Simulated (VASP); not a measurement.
**Eu3Si: single point with PBE+U**

Eu3Si:

```
CELL_PARAMETERS angstrom
5.16204 0.00000 0.00000
0.00000 5.16204 0.00000
0.00000 0.00000 5.16204
ATOMIC_POSITIONS crystal
Eu 0.00000 0.50000 0.50000
Eu 0.50000 0.50000 0.00000
Eu 0.50000 0.00000 0.50000
Si 0.00000 0.00000 0.00000
```

- Program: VASP 6.6.1
- Task: single point
- Functional: PBE
- Potentials or basis: VASP PAW PBE potentials, release 64 (Eu, Si)
- Cutoff: 520 eV
- k mesh: 6 × 6 × 6
- Occupations: gaussian, width 0.05 eV
- Spin: collinear spin
- Starting moments: [7.81, 7.81, 7.81, -0.2] μB
- Hubbard terms: Eu f U = 6.0 eV
- Dipole correction: no
- Further INCAR settings: ALGO = Normal; EDIFF = 1e-07; NBANDS = 40

```yaml
Pressure: -2.1 GPa
Net_moment: 21.64 μB per cell
Site_moments: Eu +6.80; Si -0.09 μB
Valence_electrons_inside_the_program's_atomic_spheres: Eu 14.89; Si 1.53
```

Levels at points of the mesh, in eV from the Fermi level:
Spin up:
| k point | band 34 | band 35 | band 36 | band 37 | band 38 | band 39 | band 40 |
| --- | --- | --- | --- | --- | --- | --- | --- |
| (0.00, 0.00, 0.00) | -1.68 | -1.68 | -0.48 | -0.48 | -0.05 | -0.05 | -0.05 |
| (0.50, 0.00, 0.00) | -1.72 | -1.69 | -1.02 | -0.75 | -0.75 | 0.48 | 0.94 |
| (0.50, 0.50, 0.00) | -1.70 | -1.70 | -1.67 | -0.98 | -0.69 | 0.76 | 0.76 |
| (0.50, 0.50, 0.50) | -1.65 | -1.20 | -1.20 | -1.20 | -0.70 | -0.70 | -0.70 |
Spin down:
```
           k point  band 15  band 16  band 17  band 18  band 19  band 20
(0.00, 0.00, 0.00)     0.09     0.09     0.09     0.19     0.19     0.86
(0.50, 0.00, 0.00)    -0.62    -0.62    -0.44     1.42     1.58     1.81
(0.50, 0.50, 0.00)    -1.75    -0.95     0.20     1.54     1.54     1.87
(0.50, 0.50, 0.50)    -0.64    -0.64    -0.30    -0.30    -0.30     2.32
```

Eigenvalues of the final occupation matrices:
```csv
site,spin,trace,eigenvalues
site 1 f,1,6.82,0.97 0.97 0.97 0.97 0.98 0.98 0.98
site 1 f,2,0.00,0.00 0.00 0.00 0.00 0.00 0.00 0.00
site 2 f,1,6.82,0.97 0.97 0.97 0.97 0.98 0.98 0.98
site 2 f,2,0.00,0.00 0.00 0.00 0.00 0.00 0.00 0.00
site 3 f,1,6.82,0.97 0.97 0.97 0.97 0.98 0.98 0.98
site 3 f,2,0.00,0.00 0.00 0.00 0.00 0.00 0.00 0.00
```

Wall time 15 min on 1 thread of Intel(R) Xeon(R) Processor (Emerald Rapids), on a shared host, peak memory 0.41 GiB.

Caveat: the highest band isn't always empty, so the run may have too few bands; spin-orbit coupling is left out, which moves the levels of the heavy elements.

Checking the settings:

There is a warning in the output of the VASP run above:

```
Your highest band is occupied at some k-points! Unless you are
performing a calculation for an insulator or semiconductor, without
unoccupied bands, you have included TOO FEW BANDS!! Please increase
the parameter NBANDS in file INCAR to ensure that the highest band
is unoccupied at all k-points. It is always recommended to include
a few unoccupied bands to accelerate the convergence of
molecular-dynamics runs (even for insulators or semiconductors),
since the presence of unoccupied bands improves wavefunction
prediction and helps to suppress 'band-crossings'.
```

With 40 bands the highest one wasn't always empty. A run without an empty band can't tell whether further states should be occupied, and if they should, its results are off.

So the calculation was run again with this line in the INCAR, and nothing else changed:

```
NBANDS = 56
```

The warning no longer appears.

|  | first run | second run |
| --- | --- | --- |
| pressure (GPa) | -2.07 | -2.07 |
| size of the cell's net moment (μB) | 21.64 | 21.64 |

Here the values hardly move, which could only be known by checking.

Both runs used VASP 6.6.1, the later one in a build with local bug fixes. The second took 8.2 min on one core of an Intel Xeon Platinum 8375C, on a shared host.

Launch command:

```sh
cat potpaw_PBE.64/Eu/POTCAR potpaw_PBE.64/Si/POTCAR > POTCAR
mpirun -np 1 vasp_std > vasp.out
```
